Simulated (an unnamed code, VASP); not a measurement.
# SnS2 in two plane-wave programs

One calculation is typed for both programs; each brings its own data sets. How far apart do they land? The cell is taken from a series of runs on this material, whose earlier steps may have relaxed, scaled, displaced or heated it; both programs get it as it stands.

Program: the unnamed code. Level of theory: plane waves, with VASP 6.6.1 beside it; PBE. Results are calculated unless marked as measured.

### 1. Set-up

The cell holds 3 atoms: 1 Sn and 2 S. Cell: a = 3.615 Å, b = 3.696 Å, c = 30.000 Å, α = 90.0°, β = 90.0°, γ = 119.3°. Vacuum lies along c.

### 2. The unnamed code: zone-centre phonons, PBE, pair 1

The unnamed code runs on its PAW soft_1 files.

Second derivatives magnify differences that forces hide, and they need a tight electronic threshold.

Input file input.yaml:

```yaml
crystal:
  lattice:
    - [3.6146835412, 0.0, 0.0]
    - [-1.8073417706, 3.2243200064, 0.0]
    - [0.0, 0.0, 30.0]
  atoms:
    - { symbol: Sn, position: [0.3335919137, 0.6671838274, 0.3333333333] }
    - { symbol: S, position: [0.6665373765, 0.333074753, 0.3870531441] }
    - { symbol: S, position: [0.6665373765, 0.333074753, 0.2796135225] }
  periodic: [true, true, false]
kpoints:
  mp_grid: { grid: [9, 9, 1] }
hamiltonian:
  xc: pbe
  pseudopotentials: { kind: paw, paw: { folder: soft_1 } }
scf:
  occupations: { method: fixed }
output:
  eigenvalues: true
phonons:
  method: dfpt
```

Launch:

```bash
$ dft run input.yaml --threads 4 --pin off --max-ram 16384MiB --backend cpu --events-out ev --progress --plain --runs-dir out
```

Numbers of over 12 decimals in the logs are rounded to 6 here.

The log of the run:

```text
zone centre: on kpoints.mp_grid the ground state, and the responses unless they are solved on pairs of k-points, stand on 25 of the mesh's 81 k-points, reduced under 2 symmetry operations, with k and −k counted as one. Each operation leaves every solved displacement unchanged or reverses it
Engine: dft, aarch64-unknown-linux-gnu
Pseudopotentials: kind: paw
Pseudopotential: Sn, paw, valence charge 14, recommended cutoff 420 eV (normal), soft_1/Sn.paw
Pseudopotential: S, paw, valence charge 6, recommended cutoff 420 eV (normal), soft_1/S.paw
Functional definition: PBE
  parameter kappa = 0.804
  parameter beta = 0.066725
  exchange = pbe_x(kappa = kappa, mu = beta*pi^2/3)
  correlation = pbe_c(beta = beta)
Crystal: 3 atoms, lattice volume = 349.647 Å³
Basis set: ecut = 420 eV, 6821 PW (Γ), exchange–correlation on 50×50×432 points (8 copies of the dense FFT grid, shifted against one another)
Bands: 17, of which v1, the nominal top of the filled ones, is band 13 counted from 1 (12 counted from 0)
Symmetry: 4 space group operations
k-points: 25 of 81 (irreducible under 2 space group operations, time reversal used)
Non-local potential: Sn, projectors of the file, l = 0: 2, l = 1: 2, l = 2: 2, l = 3: 1
Non-local potential: S, projectors of the file, l = 0: 2, l = 1: 2, l = 2: 1
PAW form: soft (Blöchl's): semilocal exchange-correlation on the pseudo side does not see the compensation charge
PAW one-centre angular grid: Sn, 590 points (default); XC on 64 Gauss nodes
PAW one-centre angular grid: S, 110 points (default); XC on 64 Gauss nodes
Initial density: superposition of atomic densities (neutral atoms: chi_scale 0, normalization atom)
Initial wavefunctions: pseudopotential atomic-orbital guess
Functional: x = pbe(κ = 0.804, μ = 0.219515), c = pbe(β = 0.066725)
SCF iter   1: F=—  HF=-7829.330661 eV  |F-HF|=—  |Δ(HF+E_count)|=         —  Δρ=1.83e-2  dr2=2.32e0  ethr=3.10e-3  ⟨swp⟩=7.9  Hψ=2622  notcnv=0  defer=49
preconditioner: auto → none  [insulator: Δε(μ)=1.255 eV  Ē_g=14.989 eV  n_scr=16 (ndim 8)  ℏωp=10.1 eV  f_vac=0.759  ε∞_Penn≈1.5]
SCF iter   2: F=—  HF=-7828.878625 eV  |F-HF|=—  |Δ(HF+E_count)|=   4.52e-1  Δρ=1.00e-2  dr2=8.69e-1  ethr=3.10e-3  ⟨swp⟩=5.0  Hψ=1526  notcnv=0  defer=48
SCF iter   3: F=—  HF=-7828.678450 eV  |F-HF|=—  |Δ(HF+E_count)|=   2.00e-1  Δρ=4.66e-3  dr2=7.25e-2  ethr=3.10e-3  ⟨swp⟩=3.8  Hψ=900  notcnv=0  defer=50
SCF iter   4: F=—  HF=-7828.673782 eV  |F-HF|=—  |Δ(HF+E_count)|=   4.67e-3  Δρ=1.73e-3  dr2=7.04e-3  ethr=2.79e-4  ⟨swp⟩=3.8  Hψ=967  notcnv=0  defer=50
SCF iter   5: F=—  HF=-7828.673721 eV  |F-HF|=—  |Δ(HF+E_count)|=   6.10e-5  Δρ=3.17e-4  dr2=2.63e-4  ethr=2.71e-5  ⟨swp⟩=4.2  Hψ=916  notcnv=0  defer=50
SCF iter   6: F=—  HF=-7828.673764 eV  |F-HF|=—  |Δ(HF+E_count)|=   4.31e-5  Δρ=5.74e-5  dr2=7.10e-6  ethr=1.01e-6  ⟨swp⟩=2.7  Hψ=863  notcnv=0  defer=50
SCF iter   7: F=—  HF=-7828.673768 eV  |F-HF|=—  |Δ(HF+E_count)|=   3.49e-6  Δρ=1.35e-5  dr2=5.46e-7  ethr=2.73e-8  ⟨swp⟩=3.6  Hψ=994  notcnv=0  defer=50
SCF iter   8: F=—  HF=-7828.673814 eV  |F-HF|=—  |Δ(HF+E_count)|=   4.60e-5  Δρ=2.21e-6  dr2=4.47e-8  ethr=2.10e-9  ⟨swp⟩=3.4  Hψ=955  notcnv=0  defer=50
SCF iter   9: F=—  HF=-7828.673814 eV  |F-HF|=—  |Δ(HF+E_count)|=   1.42e-8  Δρ=4.74e-7  dr2=1.72e-9  ethr=1.72e-10  ⟨swp⟩=3.5  Hψ=917  notcnv=0  defer=50
SCF iter  10: F=-7828.673814 eV  HF=-7828.673814 eV  |F-HF|=5.00e-11  |Δ(HF+E_count)|=  4.60e-10  Δρ=1.01e-7  dr2=5.68e-11  ethr=1.00e-12  ⟨swp⟩=19.9  Hψ=5882  notcnv=0
SCF 1 converged in 10 iterations: F = -7828.673814 eV  dr2 = 5.68e-11
  greatest PAW one-centre occupation: 0.993 electrons in one spin orbital (limit 2), on the Sn atom at site 0 (counted from 0), in its partial waves of l = 2
DFPT response loops at Γ: preconditioner auto → none (the input reference at scf.mixing.eps_inf says where Resta's filter doesn't serve); β = 0.50; Broyden in place of MSR1
SCF converged after 10 iterations
Free energy (F): -7828.673814 eV
Harris-Foulkes:  -7828.673814 eV  (|F-HF|=5.00e-11)
Internal energy: -7828.673814 eV  (E = F + TS)
E sigma→0 (E₀):  -7828.673814 eV
Fermi energy:    -6.464023 eV
--- Per-component energies (eV) ---
  E_band       = -461.834400
  E_kinetic    = 376.047824
  E_local      = -33369.274050  (includes V_loc(G=0)·N_el)
  E_nonlocal   = 214.039918
  E_hartree    = 16452.605663
  E_xc         = -300.827499
  E_vxc        = -242.003410  (∫ρ·V_xc dr)
  E_paw        = -5588.566515  (= ΣΔE_a)
  E_vpaw       = -345.855565  (= ΣTr[D̂ρ^β])
  E_aug_tail   = 0.000294  (compensation charges beyond the density's cutoff)
  E_ewald      = 14387.300551
  E_smearing   = -0.000000  (= −TS)
  E_closure    = -0.000000  (closes the sum)
  Σ components = -7828.673814   (vs F -7828.673814, Δ=0.00e0)
--- Band table (eV; the first three rows and the last of 25) ---
  k-point 0: bands = [... 9 lower, -7.3983, -7.2437, -6.6014, -6.4640, -5.5731, -2.1098, -1.7518, -1.4487]
  k-point 1: bands = [... 9 lower, -7.7726, -7.4345, -7.0866, -6.5316, -4.9598, -2.1972, -1.5578, -1.2202]
  k-point 2: bands = [... 9 lower, -8.5281, -7.8549, -7.2436, -6.6936, -4.6881, -2.7814, -0.9056, -0.8247]
  k-point 24: bands = [... 9 lower, -9.6554, -9.5903, -7.7195, -6.7768, -4.8396, -2.8844, -1.2527, -0.4796]
--- Phonons (Γ-DFPT): 6 representative perturbations + reference, on 25 of 81 k-points (Σ response iterations 25) ---
  k mesh reduced under 2 symmetry operations, with k and −k counted as one. Each operation leaves every solved displacement unchanged or reverses it
  ASR residual: 1.851e-4 → 0.000e0 eV/Å²; symmetrization residual: 8.995e-6 eV/Å²
  ASR residual per site (eV/Å²): 1.85e-4 4.92e-5 4.92e-5
  Γ frequencies (cm⁻¹): -136.50 -122.31 0.00 0.00 0.00 170.86 181.11 323.11 346.46
  non-analytic LO–TO correction: not included (Born effective charges unavailable; polar crystals: no LO–TO splitting at Γ)
```

The job ended after 36 s (4 threads of Arm Neoverse V1, shared host; peak memory 1 GiB).

### 3. VASP: zone-centre phonons, PBE, pair 1

The same cell, functional and mesh now go to VASP, with its own data sets.

Lines of VASP's logs that name or quote its potential files are left out.

Input file INCAR:

```
SYSTEM = SnS2
PREC = Accurate
ENCUT = 500
EDIFF = 1E-08
NELM = 120
ISMEAR = 0
SIGMA = 0.01
LREAL = .FALSE.
ALGO = Normal
GGA = PE
NBANDS = 19
LORBIT = 11
LWAVE = .FALSE.
LCHARG = .FALSE.
ISIF = 2
LDIPOL = .TRUE.
IDIPOL = 3
DIPOL = 0.5 0.5 0.333
LVHAR = .TRUE.
IBRION = 8
LASPH = .TRUE.
GGA_COMPAT = .FALSE.
EFERMI = MIDGAP
NELMDL = -8
KPAR = 2
```

Input file POSCAR:

```
SnS2
1.0
    3.6146835412      0.0000000000      0.0000000000
   -1.8073417706      3.2243200064      0.0000000000
    0.0000000000      0.0000000000     30.0000000000
Sn S
1 2
Direct
    0.3335919137      0.6671838274      0.3333333333
    0.6665373765      0.3330747530      0.3870531441
    0.6665373765      0.3330747530      0.2796135225
```

Input file KPOINTS:

```
Automatic mesh
0
Gamma
9 9 1
0 0 0
```

PAW data sets: Sn_d and S (PBE family, release 64).

Launch:

```bash
$ mpirun -np 2 vasp_std
```

The log of the run:

```text
[banner, memory and clock lines left out]
running    2 mpi-ranks, on    1 nodes
 distrk:  each k-point on    1 cores,    2 groups
 distr:  one band on    1 cores,    1 groups

 POSCAR found type information on POSCAR SnS
 POSCAR found :  2 types and       3 ions
 LDA part: xc-table for (Slater+PW92), standard interpolation
 POSCAR, INCAR and KPOINTS ok, starting setup
 FFT: planning ... GRIDC
 FFT: planning ... GRID_SOFT
 FFT: planning ... GRID
 WAVECAR not read
 entering main loop
       N       E                     dE             d eps       ncg     rms          rms(c)
DAV:   1     0.181362049585E+03    0.18136E+03   -0.10342E+04  1134   0.997E+02
DAV:   2     0.112069140595E+02   -0.17016E+03   -0.16600E+03  1282   0.220E+02
DAV:   3    -0.122455691827E+02   -0.23452E+02   -0.23339E+02  1215   0.928E+01
DAV:   4    -0.129610067160E+02   -0.71544E+00   -0.71378E+00  1355   0.199E+01
DAV:   5    -0.129777842366E+02   -0.16778E-01   -0.16771E-01  1432   0.299E+00
DAV:   6    -0.129782554532E+02   -0.47122E-03   -0.47121E-03  1389   0.405E-01
DAV:   7    -0.129782675806E+02   -0.12127E-04   -0.12127E-04  1472   0.533E-02
DAV:   8    -0.129782677703E+02   -0.18968E-06   -0.18967E-06  1392   0.727E-03    0.759E+00
DAV:   9    -0.123561358475E+02    0.62213E+00   -0.15473E+00  1482   0.118E+01    0.566E+00
DAV:  10    -0.123341996641E+02    0.21936E-01   -0.40884E-01  1108   0.371E+00    0.103E+00
DAV:  11    -0.123278156094E+02    0.63841E-02   -0.53227E-02  1278   0.202E+00    0.629E-01
DAV:  12    -0.123280866820E+02   -0.27107E-03   -0.40065E-03  1067   0.428E-01    0.149E-01
DAV:  13    -0.123281235399E+02   -0.36858E-04   -0.53156E-04  1505   0.195E-01    0.105E-01
DAV:  14    -0.123282316978E+02   -0.10816E-03   -0.14227E-04  1063   0.721E-02    0.267E-02
[...]
DAV:  21    -0.123283462770E+02   -0.66959E-05   -0.27370E-07  1092   0.131E-03    0.141E-03
DAV:  22    -0.123283476141E+02   -0.13370E-05   -0.24558E-08  1080   0.543E-04    0.214E-04
DAV:  23    -0.123283483781E+02   -0.76406E-06   -0.12228E-08  1028   0.396E-04    0.291E-04
DAV:  24    -0.123283486547E+02   -0.27656E-06   -0.28291E-09  1049   0.193E-04    0.160E-04
DAV:  25    -0.123283488574E+02   -0.20277E-06   -0.29173E-09   984   0.148E-04    0.338E-05
DAV:  26    -0.123283488909E+02   -0.33410E-07   -0.10565E-10  1014   0.713E-05    0.741E-05
DAV:  27    -0.123283489057E+02   -0.14802E-07    0.12594E-10   918   0.518E-05    0.128E-05
DAV:  28    -0.123283489099E+02   -0.41982E-08    0.28807E-10   827   0.330E-05
   1 F= -.12328349E+02 E0= -.12328349E+02  d E =0.000000E+00
 Linear response reoptimize wavefunctions to high precision
DAV:   1    -0.123283489139E+02   -0.40945E-08    0.27805E-10   794   0.291E-05
DAV:   2    -0.123283489140E+02   -0.34561E-10    0.30019E-10   705   0.110E-05
 Linear response DOF=           6
 Linear response progress:
  Degree of freedom:   1/  6
       N       E                     dE             d eps       ncg     rms          rms(c)
RMM:   1    -0.206522299623E+00   -0.20652E+00    0.89355E-01  1830   0.142E+01
RMM:   2    -0.211625291557E+00   -0.51030E-02   -0.16007E-02  2752   0.991E-01    0.907E-02
RMM:   3    -0.211455996723E+00    0.16929E-03   -0.14637E-03  2945   0.260E-01    0.505E-02
RMM:   4    -0.211083847336E+00    0.37215E-03   -0.14296E-04  3035   0.922E-02    0.216E-02
RMM:   5    -0.210939862644E+00    0.14398E-03   -0.26047E-05  3045   0.369E-02    0.573E-03
RMM:   6    -0.210936517224E+00    0.33454E-05   -0.33460E-06  3297   0.146E-02    0.214E-03
RMM:   7    -0.210944587421E+00   -0.80702E-05   -0.61822E-07  3320   0.578E-03    0.338E-04
RMM:   8    -0.210947593073E+00   -0.30057E-05   -0.79980E-08  3469   0.242E-03    0.826E-05
RMM:   9    -0.210948133287E+00   -0.54021E-06   -0.20306E-08  3324   0.104E-03    0.531E-05
RMM:  10    -0.210948287805E+00   -0.15452E-06    0.12790E-07  3509   0.478E-04    0.127E-05
RMM:  11    -0.210948214374E+00    0.73431E-07    0.85449E-08  3479   0.217E-04    0.153E-05
RMM:  12    -0.210948241778E+00   -0.27403E-07    0.52307E-08  3370   0.103E-04    0.532E-06
RMM:  13    -0.210948199571E+00    0.42207E-07    0.31553E-08  3468   0.505E-05    0.279E-06
RMM:  14    -0.210948190502E+00    0.90695E-08    0.18914E-08  3397   0.255E-05    0.206E-06
 first order change of Fermi-energy   0.37560E-04
 force on displaced ion       1 direction 1 :  -4.946  -0.002   0.000
 Linear response progress:
  Degree of freedom:   2/  6
       N       E                     dE             d eps       ncg     rms          rms(c)
RMM:   1    -0.206950417578E+00   -0.20695E+00    0.87497E-01  1115   0.142E+01
RMM:   2    -0.212125819608E+00   -0.51754E-02   -0.15730E-02  1679   0.980E-01    0.909E-02
RMM:   3    -0.211955431317E+00    0.17039E-03   -0.14522E-03  1813   0.254E-01    0.504E-02
RMM:   4    -0.211584052747E+00    0.37138E-03   -0.13818E-04  1853   0.880E-02    0.220E-02
RMM:   5    -0.211429659524E+00    0.15439E-03   -0.25405E-05  1859   0.357E-02    0.584E-03
RMM:   6    -0.211428295655E+00    0.13639E-05   -0.32179E-06  2027   0.139E-02    0.231E-03
RMM:   7    -0.211437516784E+00   -0.92211E-05   -0.55126E-07  1984   0.563E-03    0.364E-04
RMM:   8    -0.211439120816E+00   -0.16040E-05   -0.10615E-07  2087   0.237E-03    0.143E-04
RMM:   9    -0.211440332232E+00   -0.12114E-05   -0.42952E-08  2032   0.102E-03    0.810E-05
[...]
RMM:  13    -0.229628792088E+00   -0.39577E-05   -0.98353E-07  2008   0.177E-03    0.137E-03
RMM:  14    -0.229628622095E+00    0.16999E-06   -0.20264E-06  1978   0.148E-03    0.236E-04
RMM:  15    -0.229627270026E+00    0.13521E-05   -0.36515E-07  2010   0.808E-04    0.277E-04
RMM:  16    -0.229625760035E+00    0.15100E-05    0.41735E-08  2034   0.375E-04    0.283E-04
RMM:  17    -0.229623281832E+00    0.24782E-05   -0.11047E-07  1936   0.279E-04    0.521E-05
RMM:  18    -0.229622909177E+00    0.37265E-06    0.74532E-08  2069   0.817E-05    0.261E-05
RMM:  19    -0.229622251079E+00    0.65810E-06    0.38399E-08  1866   0.775E-05    0.146E-05
RMM:  20    -0.229622138058E+00    0.11302E-06    0.26074E-08  1956   0.348E-05    0.119E-05
RMM:  21    -0.229622092178E+00    0.45881E-07   -0.93079E-09  1880   0.234E-05    0.335E-06
RMM:  22    -0.229622087860E+00    0.43178E-08   -0.60809E-09  1946   0.904E-06    0.233E-06
 first order change of Fermi-energy   0.12946E+00
 force on displaced ion       1 direction 3 :  -0.000  -0.025  -9.463
 Linear response progress:
  Degree of freedom:   4/  6
       N       E                     dE             d eps       ncg     rms          rms(c)
RMM:   1    -0.100756498557E+00   -0.10076E+00    0.81988E-03  3571   0.177E+00
RMM:   2    -0.100083522174E+00    0.67298E-03   -0.37953E-03  2740   0.388E-01    0.123E-01
RMM:   3    -0.100482932208E+00   -0.39941E-03   -0.32145E-04  3005   0.117E-01    0.582E-02
RMM:   4    -0.100905106492E+00   -0.42217E-03   -0.88405E-05  3021   0.550E-02    0.135E-02
RMM:   5    -0.100971091802E+00   -0.65985E-04   -0.81787E-06  3212   0.179E-02    0.639E-03
RMM:   6    -0.100956805844E+00    0.14286E-04   -0.92420E-07  3158   0.533E-03    0.289E-03
RMM:   7    -0.100973493546E+00   -0.16688E-04   -0.25241E-07  3113   0.241E-03    0.580E-04
RMM:   8    -0.100972225916E+00    0.12676E-05   -0.27217E-08  3289   0.658E-04    0.150E-04
RMM:   9    -0.100971690366E+00    0.53555E-06   -0.51722E-08  3185   0.243E-04    0.354E-05
RMM:  10    -0.100971961280E+00   -0.27091E-06   -0.17734E-07  3476   0.838E-05    0.187E-05
RMM:  11    -0.100972060668E+00   -0.99388E-07    0.36145E-07  3400   0.299E-05    0.135E-05
RMM:  12    -0.100972084387E+00   -0.23720E-07    0.17419E-07  3209   0.150E-05    0.502E-06
RMM:  13    -0.100972085814E+00   -0.14272E-08    0.10407E-08  3350   0.533E-06    0.868E-07
 first order change of Fermi-energy   0.99818E-04
 force on displaced ion       2 direction 1 :  -0.330  -0.005   0.002
 Linear response progress:
  Degree of freedom:   5/  6
       N       E                     dE             d eps       ncg     rms          rms(c)
RMM:   1    -0.101641351213E+00   -0.10164E+00    0.57195E-03  2169   0.176E+00
RMM:   2    -0.100661825867E+00    0.97953E-03   -0.37465E-03  1698   0.378E-01    0.123E-01
RMM:   3    -0.101062519125E+00   -0.40069E-03   -0.32181E-04  1835   0.114E-01    0.591E-02
RMM:   4    -0.101494953165E+00   -0.43243E-03   -0.99564E-05  1854   0.561E-02    0.133E-02
RMM:   5    -0.101535212583E+00   -0.40259E-04   -0.81569E-06  1967   0.172E-02    0.642E-03
RMM:   6    -0.101528915814E+00    0.62968E-05   -0.12118E-06  1908   0.606E-03    0.300E-03
RMM:   7    -0.101531306577E+00   -0.23908E-05   -0.10640E-07  1961   0.182E-03    0.204E-03
RMM:   8    -0.101544702221E+00   -0.13396E-04   -0.92215E-08  1839   0.150E-03    0.221E-04
RMM:   9    -0.101545154831E+00   -0.45261E-06   -0.90362E-08  2054   0.387E-04    0.116E-04
RMM:  10    -0.101544555320E+00    0.59951E-06   -0.18909E-07  1913   0.172E-04    0.349E-05
RMM:  11    -0.101544943540E+00   -0.38822E-06   -0.31559E-07  2066   0.689E-05    0.141E-05
RMM:  12    -0.101544977576E+00   -0.34036E-07    0.40114E-07  2054   0.265E-05    0.754E-06
RMM:  13    -0.101545009714E+00   -0.32137E-07    0.21771E-08  2116   0.110E-05    0.180E-06
RMM:  14    -0.101545010025E+00   -0.31176E-09    0.16839E-08  1892   0.769E-06    0.189E-06
 first order change of Fermi-energy  -0.92891E-01
 force on displaced ion       2 direction 2 :  -0.000   0.029   0.214
 Linear response progress:
  Degree of freedom:   6/  6
       N       E                     dE             d eps       ncg     rms          rms(c)
RMM:   1    -0.164462617137E+00   -0.16446E+00   -0.10405E-01  2277   0.210E+00
RMM:   2    -0.134668683768E+00    0.29794E-01   -0.14647E-02  1959   0.638E-01    0.254E-01
RMM:   3    -0.132803953774E+00    0.18647E-02   -0.58876E-03  1777   0.279E-01    0.157E-01
RMM:   4    -0.132121834106E+00    0.68212E-03   -0.75358E-04  1813   0.127E-01    0.549E-02
RMM:   5    -0.132237558130E+00   -0.11572E-03   -0.89616E-05  1992   0.473E-02    0.267E-02
RMM:   6    -0.132394727333E+00   -0.15717E-03   -0.16585E-05  1909   0.187E-02    0.991E-03
RMM:   7    -0.132498812138E+00   -0.10408E-03   -0.55132E-06  1890   0.970E-03    0.324E-03
RMM:   8    -0.132561028002E+00   -0.62216E-04   -0.17921E-06  1827   0.479E-03    0.129E-03
RMM:   9    -0.132592654930E+00   -0.31627E-04   -0.91654E-07  1888   0.250E-03    0.818E-04
RMM:  10    -0.132629332827E+00   -0.36678E-04   -0.17478E-06  1873   0.275E-03    0.394E-04
RMM:  11    -0.132633318162E+00   -0.39853E-05    0.13289E-06  2019   0.110E-03    0.184E-04
RMM:  12    -0.132637353834E+00   -0.40357E-05   -0.99312E-08  1973   0.846E-04    0.118E-04
RMM:  13    -0.132637259620E+00    0.94214E-07    0.82236E-07  1976   0.519E-04    0.599E-05
RMM:  14    -0.132636110662E+00    0.11490E-05   -0.32487E-07  1943   0.316E-04    0.352E-05
RMM:  15    -0.132634915403E+00    0.11953E-05    0.24500E-07  1914   0.190E-04    0.186E-05
RMM:  16    -0.132633918715E+00    0.99669E-06    0.28712E-08  1886   0.115E-04    0.913E-06
RMM:  17    -0.132633622913E+00    0.29580E-06   -0.70622E-08  1926   0.489E-05    0.483E-06
RMM:  18    -0.132633445931E+00    0.17698E-06    0.24979E-08  1840   0.394E-05    0.249E-06
RMM:  19    -0.132633467824E+00   -0.21893E-07   -0.40889E-08  1857   0.145E-05    0.202E-06
RMM:  20    -0.132633523179E+00   -0.55355E-07    0.14553E-08  1817   0.845E-06    0.112E-06
RMM:  21    -0.132633594897E+00   -0.71718E-07    0.70280E-09  1843   0.556E-06    0.624E-07
RMM:  22    -0.132633663444E+00   -0.68547E-07    0.16248E-09  1771   0.427E-06    0.440E-07
RMM:  23    -0.132633706836E+00   -0.43391E-07    0.96015E-09  1755   0.367E-06    0.155E-07
RMM:  24    -0.132633709123E+00   -0.22879E-08   -0.38047E-10  1300   0.227E-06    0.101E-07
 first order change of Fermi-energy   0.32373E+00
 force on displaced ion       2 direction 3 :  -0.000   0.203 -12.483
 Linear response finished
```

### A fault in the set-up: the dipole correction in a response run

The input of VASP's phonon run in step 3 combines linear response (IBRION = 8) with the dipole correction (LDIPOL). VASP doesn't warn of that, but in this version the combination can spoil the modes that move atoms along the normal. The modes show it: a free slab can be moved in any direction at no cost, so three of them must be zero, yet only two lie within 10 cm⁻¹ of zero.

The rerun leaves the dipole correction out. Changes to INCAR:

```diff
-LDIPOL = .TRUE.
-IDIPOL = 3
-DIPOL = 0.5 0.5 0.333
-LVHAR = .TRUE.
-KPAR = 2
+KPAR = 8
```

KPAR shares the k points among the ranks. The runs of the test:

| run | LDIPOL |
| --- | --- |
| first run | on |
| rerun | off |
| finite displacements | on |

The modes in cm⁻¹, with imaginary ones negative and each column sorted, so that a row need not be the same vibration throughout:

| no. | first run | rerun | finite displacements | unnamed code, unchanged |
| --- | --- | --- | --- | --- |
| 1 | -138.8 | -138.8 | -138.6 | -136.5 |
| 2 | -124.3 | -124.3 | -124.4 | -122.3 |
| 3 | -55.6 | -0.2 | -0.1 | 0.0 |
| 4 | -0.2 | -0.2 | -0.1 | 0.0 |
| 5 | -0.1 | -0.1 | -0.1 | 0.0 |
| 6 | 169.8 | 169.7 | 169.8 | 170.9 |
| 7 | 180.0 | 180.0 | 180.0 | 181.1 |
| 8 | 341.6 | 323.0 | 323.8 | 323.1 |
| 9 | 346.2 | 346.1 | 346.1 | 346.5 |

Finite displacements (IBRION = 6) are an independent check, and do work with the dipole correction. Row by row, the rerun and that check differ by at most 0.8 cm⁻¹. The first run was on 2 MPI ranks of Intel Xeon Platinum 8375C at 2.90GHz (Ice Lake), shared host. The new runs used another build of VASP 6.6.1, on 8 MPI ranks of AMD EPYC (Zen 4) in a virtual machine, shared host.

Row by row, the first run and the rerun differ most at no. 3 (-55.6 against -0.2 cm⁻¹) and no. 8 (341.6 against 323.0 cm⁻¹). Row by row, the rerun and the unnamed code differ by at most 2.3 cm⁻¹. The new values replace the first ones. The other numbers above are still those of the first settings.

(Part 1 of 3 ends here.)

[Lines on the potential files, build, host, timing and source positions are cut from VASP's logs without a mark.]

[Logs are printed without paths, hosts, clocks, repeated set-up lines and the standing remarks that a program may print on its own settings, such as how far it seeks lower states.]

[Hosts, paths, dates, database ids (printed as entryN), source tags and the programs' standing remarks are cut or masked in the printed files.]

[VASP runs that did not converge can be left out without a line of their own.]
